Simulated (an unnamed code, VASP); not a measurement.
# ZrSeS: VASP beside the unnamed code, part 2 of 2

Wanted: the spread between two codes on one cell, functional and k mesh. The cell is taken from a series of runs on this material, whose earlier steps may have relaxed, scaled, displaced or heated it; both programs get it as it stands.

VASP 6.6.1 and the unnamed code.

So far: The structure; VASP: zone-centre phonons, PBEsol, pair 1.

## 3. The unnamed code: zone-centre phonons, PBEsol, pair 1

Level of this step: the unnamed code beside VASP: Kohn-Sham DFT, plane waves, PBEsol (unnamed code).

The unnamed code runs on its PAW soft_1 files.

The same cell, functional and mesh now go to the unnamed code, which takes its cutoff from its data sets.

Contents of input.yaml:

```yaml
crystal:
  lattice:
    - [3.7221874925, 0.0, 0.0]
    - [-1.8610937463, 3.2235089262, 0.0]
    - [0.0, 0.0, 30.0]
  atoms:
    - { symbol: Zr, position: [0.0, 0.0, 0.3349630684] }
    - { symbol: S, position: [0.3333333333, 0.6666666667, 0.3806587527] }
    - { symbol: Se, position: [0.6666666667, 0.3333333333, 0.2810448457] }
  periodic: [true, true, false]
kpoints:
  mp_grid: { grid: [12, 12, 1] }
hamiltonian:
  xc: pbesol
  pseudopotentials: { kind: paw, paw: { folder: soft_1 }, xc_functional: pbe }
scf:
  occupations: { method: fixed }
output:
  eigenvalues: true
phonons:
  method: dfpt
```

On the command line:

```
> dft run input.yaml --threads 4 --pin off --max-ram 16384MiB --backend cpu --events-out ev --progress --plain --runs-dir out
```

Numbers of over 12 decimals in the logs are rounded to 6 here.

The program printed:

```text
Engine: dft, aarch64-unknown-linux-gnu
Pseudopotentials: kind: paw
Pseudopotential: Zr, paw, valence charge 12, recommended cutoff 420 eV (normal), soft_1/Zr.paw
Pseudopotential: S, paw, valence charge 6, recommended cutoff 420 eV (normal), soft_1/S.paw
Pseudopotential: Se, paw, valence charge 16, recommended cutoff 420 eV (normal), soft_1/Se.paw
Functional definition: PBEsol
  exchange = pbesol_x
  correlation = pbesol_c
Crystal: 3 atoms, lattice volume = 359.955 Å³
Basis set: ecut = 420 eV, 7085 PW (Γ), exchange–correlation on 50×50×432 points (8 copies of the dense FFT grid, shifted against one another)
Bands: 21, of which v1, the nominal top of the filled ones, is band 17 counted from 1 (16 counted from 0)
Symmetry: 6 space group operations
k-points: 43 of 144 (irreducible under 2 space group operations, time reversal used)
Non-local potential: Zr, projectors of the file, l = 0: 3, l = 1: 2, l = 2: 2, l = 3: 1
Non-local potential: S, projectors of the file, l = 0: 2, l = 1: 2, l = 2: 1
Non-local potential: Se, projectors of the file, l = 0: 2, l = 1: 2, l = 2: 3, l = 3: 1
PAW form: soft (Blöchl's): semilocal exchange-correlation on the pseudo side does not see the compensation charge
PAW frozen core: Zr, regenerated for the run's functional, and the local potential with it (the file was generated under x = pbe(κ = 0.804, μ = 0.219515), c = pbe(β = 0.066725))
PAW frozen core: S, regenerated for the run's functional, and the local potential with it (the file was generated under x = pbe(κ = 0.804, μ = 0.219515), c = pbe(β = 0.066725))
PAW frozen core: Se, regenerated for the run's functional, and the local potential with it (the file was generated under x = pbe(κ = 0.804, μ = 0.219515), c = pbe(β = 0.066725))
PAW one-centre angular grid: Zr, 590 points (default); XC on 64 Gauss nodes
PAW one-centre angular grid: S, 110 points (default); XC on 64 Gauss nodes
PAW one-centre angular grid: Se, 590 points (default); XC on 64 Gauss nodes
Initial density: superposition of atomic densities (neutral atoms: chi_scale 0, normalization atom)
Initial wavefunctions: pseudopotential atomic-orbital guess
Functional: x = pbesol(κ = 0.804, μ = 0.123457), c = pbesol(β = 0.046)
SCF iter   1: F=—  HF=-10442.761373 eV  |F-HF|=—  |Δ(HF+E_count)|=         —  Δρ=1.93e-2  dr2=2.12e0  ethr=3.10e-3  ⟨swp⟩=7.2  Hψ=5237  notcnv=0  defer=82
preconditioner: auto → none  [insulator: Δε(μ)=1.369 eV  Ē_g=8.228 eV  n_scr=16 (ndim 8)  ℏωp=7.8 eV  f_vac=0.766  ε∞_Penn≈1.9]
SCF iter   2: F=—  HF=-10442.188044 eV  |F-HF|=—  |Δ(HF+E_count)|=   5.73e-1  Δρ=9.55e-3  dr2=4.94e-1  ethr=3.10e-3  ⟨swp⟩=4.6  Hψ=2583  notcnv=0  defer=82
SCF iter   3: F=—  HF=-10442.145217 eV  |F-HF|=—  |Δ(HF+E_count)|=   4.28e-2  Δρ=5.63e-3  dr2=2.80e-1  ethr=1.45e-3  ⟨swp⟩=4.3  Hψ=1866  notcnv=0  defer=86
SCF iter   4: F=—  HF=-10442.099882 eV  |F-HF|=—  |Δ(HF+E_count)|=   4.53e-2  Δρ=2.68e-3  dr2=2.89e-2  ethr=8.24e-4  ⟨swp⟩=2.8  Hψ=1361  notcnv=0  defer=86
SCF iter   5: F=—  HF=-10442.107138 eV  |F-HF|=—  |Δ(HF+E_count)|=   7.26e-3  Δρ=1.65e-3  dr2=1.07e-1  ethr=8.49e-5  ⟨swp⟩=4.5  Hψ=1849  notcnv=0  defer=86  recentre
SCF iter   6: F=—  HF=-10442.096013 eV  |F-HF|=—  |Δ(HF+E_count)|=   1.11e-2  Δρ=4.46e-4  dr2=5.84e-4  ethr=8.49e-5  ⟨swp⟩=4.0  Hψ=1578  notcnv=0  defer=86
SCF iter   7: F=—  HF=-10442.095994 eV  |F-HF|=—  |Δ(HF+E_count)|=   1.93e-5  Δρ=1.59e-4  dr2=4.73e-5  ethr=1.72e-6  ⟨swp⟩=3.9  Hψ=2160  notcnv=0  defer=86
SCF iter   8: F=—  HF=-10442.096004 eV  |F-HF|=—  |Δ(HF+E_count)|=   9.67e-6  Δρ=4.10e-5  dr2=7.84e-6  ethr=1.39e-7  ⟨swp⟩=2.7  Hψ=1747  notcnv=0  defer=86
SCF iter   9: F=—  HF=-10442.096003 eV  |F-HF|=—  |Δ(HF+E_count)|=   1.92e-7  Δρ=1.71e-5  dr2=6.38e-7  ethr=2.31e-8  ⟨swp⟩=3.0  Hψ=1856  notcnv=0  defer=86
SCF iter  10: F=—  HF=-10442.096079 eV  |F-HF|=—  |Δ(HF+E_count)|=   7.52e-5  Δρ=3.63e-6  dr2=2.99e-8  ethr=1.88e-9  ⟨swp⟩=4.0  Hψ=2101  notcnv=0  defer=84
SCF iter  11: F=—  HF=-10442.096079 eV  |F-HF|=—  |Δ(HF+E_count)|=   1.36e-8  Δρ=6.26e-7  dr2=1.01e-9  ethr=8.80e-11  ⟨swp⟩=3.3  Hψ=1758  notcnv=0  defer=84
SCF iter  12: F=-10442.096079 eV  HF=-10442.096079 eV  |F-HF|=1.53e-10  |Δ(HF+E_count)|=  2.07e-10  Δρ=1.36e-7  dr2=5.60e-11  ethr=1.00e-12  ⟨swp⟩=18.7  Hψ=10069  notcnv=0
SCF 1 converged in 12 iterations: F = -10442.096079 eV  dr2 = 5.60e-11
  greatest PAW one-centre occupation: 1.000 electrons in one spin orbital (limit 2), on the Se atom at site 2 (counted from 0), in its partial waves of l = 2
DFPT response loops at Γ: preconditioner auto → none (the input reference at scf.mixing.eps_inf says where Resta's filter doesn't serve); β = 0.50; Broyden in place of MSR1
SCF converged after 12 iterations
Free energy (F): -10442.096079 eV
Harris-Foulkes:  -10442.096079 eV  (|F-HF|=1.53e-10)
Internal energy: -10442.096079 eV  (E = F + TS)
E sigma→0 (E₀):  -10442.096079 eV
Fermi energy:    -5.868518 eV
--- Per-component energies (eV) ---
  E_band       = -1004.570411
  E_kinetic    = 531.698986
  E_local      = -56480.607585  (includes V_loc(G=0)·N_el)
  E_nonlocal   = -243.760987
  E_hartree    = 27918.636154
  E_xc         = -326.441882
  E_vxc        = -355.425753  (∫ρ·V_xc dr)
  E_paw        = -5587.911325  (= ΣΔE_a)
  E_vpaw       = -293.746631  (= ΣTr[D̂ρ^β])
  E_aug_tail   = -0.000399  (compensation charges beyond the density's cutoff)
  E_ewald      = 23745.054837
  E_core_change = 1.236122  (= ΣΔE_core)
  E_smearing   = -0.000000  (= −TS)
  E_closure    = -0.000000  (closes the sum)
  Σ components = -10442.096079   (vs F -10442.096079, Δ=0.00e0)
--- Band table (eV; the first three rows and the last of 43) ---
  k-point 0: bands = [... 13 lower, -8.7957, -7.0007, -5.8685, -5.8685, -4.6492, -4.6492, -3.7837, -1.0113]
  k-point 1: bands = [... 13 lower, -8.7578, -6.8542, -6.4022, -6.1152, -4.5623, -4.3646, -3.6432, -1.4697]
  k-point 2: bands = [... 13 lower, -8.6662, -7.4521, -6.5590, -6.5126, -4.6399, -3.8737, -3.3692, -1.8942]
  k-point 42: bands = [... 13 lower, -8.7321, -8.2047, -8.0408, -7.2490, -4.1053, -3.5320, -2.8932, -1.6238]
--- Phonons (Γ-DFPT): 6 representative perturbations + reference, on 43 of 144 k-points (Σ response iterations 30) ---
  k mesh reduced under 2 symmetry operations, with k and −k counted as one. Each operation leaves every solved perturbation unchanged. A smaller set is not used because it would not reduce the number of displacements times k-points to solve
  ASR residual: 1.034e-4 → 0.000e0 eV/Å²; symmetrization residual: 7.868e-6 eV/Å²
  ASR residual per site (eV/Å²): 1.03e-4 8.88e-5 8.04e-5
  Γ frequencies (cm⁻¹): 0.00 0.00 0.00 116.62 116.62 221.48 221.48 223.94 312.39
  non-analytic LO–TO correction: not included (Born effective charges unavailable; polar crystals: no LO–TO splitting at Γ)
```

The job ended after 87 s (4 threads of Arm Neoverse V1, shared host; peak memory 1.5 GiB).

## 4. Differences

Known differences besides the potentials themselves: fixed occupations in the unnamed code, narrow Gaussian smearing in VASP; the unnamed code cuts the interaction across the vacuum, VASP repeats the sheet with a dipole correction (LDIPOL); the data sets hold 34 valence electrons in the unnamed code (on its PAW soft_1 files) and 24 in VASP; the cutoff is 420 eV in the unnamed code and 500 eV in VASP; the unnamed code makes its cores anew for this functional, VASP keeps those of its PBE data sets. Total energies have different zeros and are not compared.

Compared:

```csv
quantity,unnamed code,VASP,difference
frequency 1 of the sorted lists (cm⁻¹),0.0,-199.2,+199.2
```

That frequency is where the two lists differ most. Here are all the zone-centre modes by rising frequency (cm⁻¹; imaginary ones negative). Three are rigid translations and should lie at zero:

```csv
program,modes
unnamed code,"0.0, 0.0, 0.0, 116.6, 116.6, 221.5, 221.5, 223.9, 312.4"
VASP,"-199.2, -0.8, -0.8, 118.1, 118.1, 221.8, 221.8, 237.9, 362.6"
```

Not compared: the zone-centre modes one by one (VASP has an acoustic mode far from zero). Where the cell holds vacuum, a pressure given here is an average over it and none of the material.

## 5. VASP: zone-centre phonons, PBEsol, pair 2

Second derivatives magnify differences that forces hide, and they need a tight electronic threshold.

Contents of INCAR:

```
SYSTEM = ZrSeS
PREC = Accurate
ENCUT = 500
EDIFF = 1E-08
NELM = 120
ISMEAR = 0
SIGMA = 0.01
LREAL = .FALSE.
ALGO = Normal
GGA = PS
NBANDS = 18
LASPH = .TRUE.
LORBIT = 11
LWAVE = .FALSE.
LCHARG = .FALSE.
ISIF = 2
LDIPOL = .TRUE.
IDIPOL = 3
DIPOL = 0.5 0.5 0.332
LVHAR = .TRUE.
IBRION = 8
GGA_COMPAT = .FALSE.
EFERMI = MIDGAP
NELMDL = -8
KPAR = 2
```

Contents of POSCAR:

```
ZrSeS
1.0
    3.7590408340      0.0000000000      0.0000000000
   -1.8795204170      3.1915929962      0.0000000000
    0.0000000000      0.0000000000     30.0000000000
Zr S Se
1 1 1
Direct
    0.9995591857      0.9991183714      0.3349675011
    0.3350966401      0.6701932803      0.3806583449
    0.6653441741      0.3306883483      0.2810408207
```

Contents of KPOINTS:

```
Automatic mesh
0
Gamma
12 12 1
0 0 0
```

Potentials, in the order of the species: Zr_sv, S and Se (PBE family, release 64).

On the command line:

```
> mpirun -np 2 vasp_std
```

The program printed:

```text
[banner, memory and clock lines left out]
running    2 mpi-ranks, on    1 nodes
[...]
[... a notice as in an earlier step ...]

 LDA part: xc-table for (Slater+PW92), standard interpolation
 POSCAR, INCAR and KPOINTS ok, starting setup
[...]
entering main loop
       N       E                     dE             d eps       ncg     rms          rms(c)
DAV:   1     0.165918310740E+03    0.16592E+03   -0.96847E+03  1996   0.926E+02
DAV:   2    -0.200499748219E+01   -0.16792E+03   -0.16442E+03  2144   0.215E+02
DAV:   3    -0.226778281505E+02   -0.20673E+02   -0.20622E+02  2780   0.685E+01
DAV:   4    -0.234514566052E+02   -0.77363E+00   -0.77242E+00  2248   0.113E+01
[...]
DAV:  29    -0.216312908701E+02   -0.41208E-07    0.84119E-10  1336   0.452E-05    0.150E-05
DAV:  30    -0.216312908856E+02   -0.15499E-07    0.92961E-10  1304   0.262E-05    0.140E-05
DAV:  31    -0.216312908890E+02   -0.33399E-08    0.96289E-10  1134   0.145E-05
   1 F= -.21631291E+02 E0= -.21631291E+02  d E =0.000000E+00
[...]
RMM:  15    -0.793845191253E-01   -0.33636E-07    0.72852E-08  3966   0.441E-05    0.431E-06
RMM:  16    -0.793845294038E-01   -0.10279E-07   -0.57869E-08  4165   0.253E-05    0.260E-06
RMM:  17    -0.793845275711E-01    0.18327E-08    0.34944E-08  4133   0.147E-05    0.114E-06
 first order change of Fermi-energy  -0.86927E-01
 force on displaced ion       3 direction 2 :   0.000  -3.501  -0.230
 Linear response progress:
  Degree of freedom:   9/  9
       N       E                     dE             d eps       ncg     rms          rms(c)
RMM:   1    -0.136821704117E+00   -0.13682E+00   -0.88958E-02  4068   0.154E+00
RMM:   2    -0.111935365788E+00    0.24886E-01   -0.10822E-02  3085   0.549E-01    0.201E-01
RMM:   3    -0.110224225912E+00    0.17111E-02   -0.54014E-03  2995   0.260E-01    0.114E-01
RMM:   4    -0.110191800801E+00    0.32425E-04   -0.57412E-04  3287   0.105E-01    0.697E-02
[...]
RMM:  19    -0.110686196967E+00    0.19105E-06   -0.57811E-08  3975   0.546E-05    0.686E-06
RMM:  20    -0.110686014690E+00    0.18228E-06   -0.11301E-07  3532   0.399E-05    0.424E-06
RMM:  21    -0.110686009633E+00    0.50572E-08   -0.33153E-08  3934   0.222E-05    0.483E-06
 first order change of Fermi-energy  -0.63859E+00
 force on displaced ion       3 direction 3 :   0.000  -0.259  -2.662
 Linear response finished
```

From OUTCAR (step 5):

```text
  Total       -0.9882146     -0.1789533      0.0467991      0.0000000      0.0024426      0.0000000
  in kB       -4.3990210     -0.7966077      0.2083256      0.0000000      0.0108732      0.0000000
  external PRESSURE =      -1.6624344 kB  Pullay stress =       0.0000000 kB

 POSITION                                       TOTAL-FORCE (eV/Angst)
 -----------------------------------------------------------------------------------
      1.87952      3.18878     10.04903         0.000000      0.000247      0.006085
     -0.00000      2.13898     11.41975        -0.000000      0.000829      0.018502
      1.87952      1.05542      8.43122        -0.000000     -0.001076     -0.024587
 -----------------------------------------------------------------------------------
    total drift:                               -0.000000      0.000194     -0.000151

[... 2 further parts left out ...]
```

## 6. The unnamed code: zone-centre phonons, PBEsol, pair 2

The same cell, functional and mesh now go to the unnamed code, which takes its cutoff from its data sets.

The cell is taken from a series of runs on this material, whose earlier steps may have relaxed, scaled, displaced or heated it; both programs get it as it stands.

input.yaml, the sections that differ from step 3:

```yaml
crystal:
  lattice:
    - [3.759040834, 0.0, 0.0]
    - [-1.879520417, 3.1915929962, 0.0]
    - [0.0, 0.0, 30.0]
  atoms:
    - { symbol: Zr, position: [-0.0004408143, -0.0008816286, 0.3349675011] }
    - { symbol: S, position: [0.3350966401, 0.6701932803, 0.3806583449] }
    - { symbol: Se, position: [0.6653441741, 0.3306883483, 0.2810408207] }
  periodic: [true, true, false]
# kpoints, hamiltonian, scf, output, phonons: as in step 3
```

On the command line:

```
> dft run input.yaml --threads 4 --pin off --max-ram 16384MiB --backend cpu --events-out ev --progress --plain --runs-dir out
```

The program printed:

```text
zone centre: on kpoints.mp_grid the ground state, and the responses unless they are solved on pairs of k-points, stand on 43 of the mesh's 144 k-points, reduced under 2 symmetry operations, with k and −k counted as one. Each operation leaves every solved displacement unchanged or reverses it
[...]
Crystal: 3 atoms, lattice volume = 359.920 Å³
[...]
k-point 2: bands = [... 13 lower, -8.7228, -7.4081, -6.5923, -6.5363, -4.5988, -3.9184, -3.3878, -1.8643]
  k-point 42: bands = [... 13 lower, -8.7253, -8.2402, -8.0122, -7.2401, -4.0830, -3.5046, -3.0120, -1.5862]
[...]
ASR residual: 9.941e-5 → 0.000e0 eV/Å²; symmetrization residual: 3.547e-6 eV/Å²
  ASR residual per site (eV/Å²): 9.52e-5 9.94e-5 9.29e-5
  Γ frequencies (cm⁻¹): 0.00 0.00 0.00 114.92 117.17 220.90 221.65 224.09 312.46
[...]
[key lines of the parts left out:]
SCF converged after 13 iterations
Free energy (F): -10442.092115 eV
Fermi energy:    -5.814063 eV
```

Run time: 1.9 min. Hardware: 4 threads of Arm Neoverse V1, shared host; peak memory 1.5 GiB.

## 7. Side by side

What differs besides the data sets and the points named for the pairs above, as far as they apply: the data sets hold 34 valence electrons in the unnamed code (on its PAW soft_1 files) and 24 in VASP. Total energies have different zeros and are not compared.

Compared:

```csv
quantity,unnamed code,VASP,difference
frequency 1 of the sorted lists (cm⁻¹),0.0,-199.3,+199.3
```

That frequency is where the two lists differ most. Here are all the zone-centre modes by rising frequency (cm⁻¹; imaginary ones negative). Three are rigid translations and should lie at zero:

```csv
program,modes
unnamed code,"0.0, 0.0, 0.0, 114.9, 117.2, 220.9, 221.7, 224.1, 312.5"
VASP,"-199.3, -0.6, -0.1, 116.3, 118.4, 221.6, 222.2, 238.1, 362.6"
```

Not compared: the zone-centre modes one by one (VASP has an acoustic mode far from zero). Where the cell holds vacuum, a pressure given here is an average over it and none of the material.

## 8. What came out

```
difference in frequency 1 of the sorted lists (zone-centre phonons, PBEsol, pair 1) : 199 cm⁻¹
difference in frequency 1 of the sorted lists (zone-centre phonons, PBEsol, pair 2) : 199 cm⁻¹
```

What this shows: The difference in frequency 1 of the sorted lists is 199 cm⁻¹ (zone-centre phonons, PBEsol, pair 1). The data sets hold unlike numbers of valence electrons (34 in the unnamed code and 24 in VASP), so part of the differences may come from the potentials. What causes the difference of the zone-centre phonons, PBEsol, pair 1 pair stays open here. What causes the difference of the zone-centre phonons, PBEsol, pair 2 pair stays open here. How closely two codes agree says nothing of how well the functional describes the real material.

## Going back: the dipole correction in a response run

The input of VASP's phonon run in step 5 combines linear response (IBRION = 8) with the dipole correction (LDIPOL). VASP doesn't warn of that, but in this version the combination can spoil the modes that move atoms along the normal. The modes show it: a free slab can be moved in any direction at no cost, so three of them must be zero, yet only two lie within 10 cm⁻¹ of zero.

The rerun leaves the dipole correction out. Changes to INCAR:

```diff
-LDIPOL = .TRUE.
-IDIPOL = 3
-DIPOL = 0.5 0.5 0.332
-LVHAR = .TRUE.
-KPAR = 2
+KPAR = 8
```

KPAR shares the k points among the ranks. The runs of the test:

| run | LDIPOL |
| --- | --- |
| first run | on |
| rerun | off |
| finite displacements | on |

The modes in cm⁻¹, with imaginary ones negative and each column sorted, so that a row need not be the same vibration throughout:

| no. | first run | rerun | finite displacements | unnamed code, unchanged |
| --- | --- | --- | --- | --- |
| 1 | -199.3 | -0.1 | -0.1 | 0.0 |
| 2 | -0.6 | -0.1 | -0.1 | 0.0 |
| 3 | -0.1 | -0.1 | 0.0 | 0.0 |
| 4 | 116.3 | 115.8 | 115.9 | 114.9 |
| 5 | 118.4 | 118.0 | 118.1 | 117.2 |
| 6 | 221.6 | 221.6 | 221.5 | 220.9 |
| 7 | 222.2 | 222.2 | 222.2 | 221.7 |
| 8 | 238.1 | 224.5 | 224.5 | 224.1 |
| 9 | 362.6 | 312.4 | 313.0 | 312.5 |

Finite displacements (IBRION = 6) are an independent check, and do work with the dipole correction. Row by row, the rerun and that check differ by at most 0.7 cm⁻¹. The first run was on 2 MPI ranks of Intel Xeon 6975P-C (Granite Rapids), shared host. The new runs used another build of VASP 6.6.1, on 8 MPI ranks of AMD EPYC (Zen 4) in a virtual machine, shared host.

Other runs of this study shared this setting, and were rerun too (modes are numbered from the lowest):

| run | quantity | first | rerun |
| --- | --- | --- | --- |
| PBEsol phonon run, first cell vector 3.722 Å | mode 1 (cm⁻¹) | -199.2 | -0.1 |
|  | mode 9 (cm⁻¹) | 362.6 | 312.3 |

Row by row, the first run and the rerun differ most at no. 1 (-199.3 against -0.1 cm⁻¹), no. 8 (238.1 against 224.5 cm⁻¹) and no. 9 (362.6 against 312.4 cm⁻¹). Row by row, the rerun and the unnamed code differ by at most 1.0 cm⁻¹. These values supersede the first ones. Other numbers and conclusions above still rest on the first settings, and may be off too.

[Lines on the potential files, build, host, timing and source positions are cut from VASP's logs without a mark.]

[Logs are printed without paths, hosts, clocks, repeated set-up lines and the standing remarks that a program may print on its own settings, such as how far it seeks lower states.]

[Hosts, paths, dates, database ids (printed as entryN), source tags and the programs' standing remarks are cut or masked in the printed files.]

[VASP runs that did not converge can be left out without a line of their own.]
